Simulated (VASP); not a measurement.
Te:

```
CELL_PARAMETERS angstrom
6.13307 0.00000 0.00000
0.00000 6.13307 0.00000
0.00000 0.00000 6.13307
ATOMIC_POSITIONS crystal
Te 0.00000 0.00000 0.00000
Te 0.50000 0.50000 0.50000
Te 0.25000 0.00000 0.50000
Te 0.75000 0.00000 0.50000
Te 0.50000 0.25000 0.00000
Te 0.50000 0.75000 0.00000
Te 0.00000 0.50000 0.25000
Te 0.00000 0.50000 0.75000
```

| Property | Result |
| --- | --- |
| Program | VASP 6.6.1 |
| Task | relaxation of cell and atoms |
| Functional | LDA |
| Potentials or basis | VASP PAW LDA potentials, release 64 (Te) |
| Cutoff | 600 eV |
| k mesh | 4 × 4 × 4 |
| Occupations | fermi-dirac, width 0.1 eV |
| Spin | no spin polarisation |

At the start: pressure -3.2 GPa; volume 28.84 Å³/atom.

Q: How do energy, volume and symmetry change on relaxing?

A: Over 3 steps the energy falls by 17.1 meV/atom and the volume is 27.22 Å³/atom (-5.6 %); space group Pm-3n (No. 223, to 0.1 Å) before and after.

The path:
| step | energy change (eV) | largest force (eV/Å) | pressure (GPa) | volume (Å³) |
| --- | --- | --- | --- | --- |
| 1 | 0.0000 | 0.0000 | -3.20 | 230.69 |
| 2 | -0.1047 | 0.0000 | 1.82 | 212.00 |
| 3 | -0.1365 | 0.0000 | -0.01 | 217.76 |

Final structure:
```yaml
crystal:
  lattice:
    - [6.01625, 0.00000, 0.00000]
    - [0.00000, 6.01625, 0.00000]
    - [0.00000, 0.00000, 6.01625]
  atoms:
    - { symbol: Te, position: [0.00000, 0.00000, 0.00000] }
    - { symbol: Te, position: [0.50000, 0.50000, 0.50000] }
    - { symbol: Te, position: [0.25000, 0.00000, 0.50000] }
    - { symbol: Te, position: [0.75000, 0.00000, 0.50000] }
    - { symbol: Te, position: [0.50000, 0.25000, 0.00000] }
    - { symbol: Te, position: [0.50000, 0.75000, 0.00000] }
    - { symbol: Te, position: [0.00000, 0.50000, 0.25000] }
    - { symbol: Te, position: [0.00000, 0.50000, 0.75000] }
```

Caveat: the highest band isn't always empty, so the run may have too few bands.

Run time: the LDA cell relaxation behind this (8 atoms in its input) took 3.1 min of wall time on one MPI rank of Intel Xeon Platinum 8488C (Sapphire Rapids). Launch command: `mpirun -np 1 vasp_std > vasp.out`. The host was shared with other jobs, which can slow a run.

Follow-up:

There is a warning in the output of the VASP run above:

```
Your highest band is occupied at some k-points! Unless you are
performing a calculation for an insulator or semiconductor, without
unoccupied bands, you have included TOO FEW BANDS!! Please increase
the parameter NBANDS in file INCAR to ensure that the highest band
is unoccupied at all k-points. It is always recommended to include
a few unoccupied bands to accelerate the convergence of
molecular-dynamics runs (even for insulators or semiconductors),
since the presence of unoccupied bands improves wavefunction
prediction and helps to suppress 'band-crossings'.
```

With 29 bands the highest one wasn't always empty. A run without an empty band can't tell whether further states should be occupied, and if they should, its results are off.

The run was repeated with this line in the INCAR, and nothing else changed:

```
NBANDS = 41
```

The warning no longer appears.

|  | first run | second run |
| --- | --- | --- |
| energy per atom, σ → 0 (eV) | -3.4021 | -3.4068 |
| relaxed volume per atom (Å³) | 27.22 | 27.19 |
| relaxed length of the first cell vector (Å) | 6.016 | 6.014 |

With the change the energy per atom falls by 0.0047 eV. As far as this setting goes, the second run's values are the better ones. The other settings and the input cell are as before, and weren't tested.

Both runs used VASP 6.6.1, the later one in a build with local bug fixes that don't change this comparison. The second took 118 s on one core of an Intel Xeon 6975P-C, on a shared host.
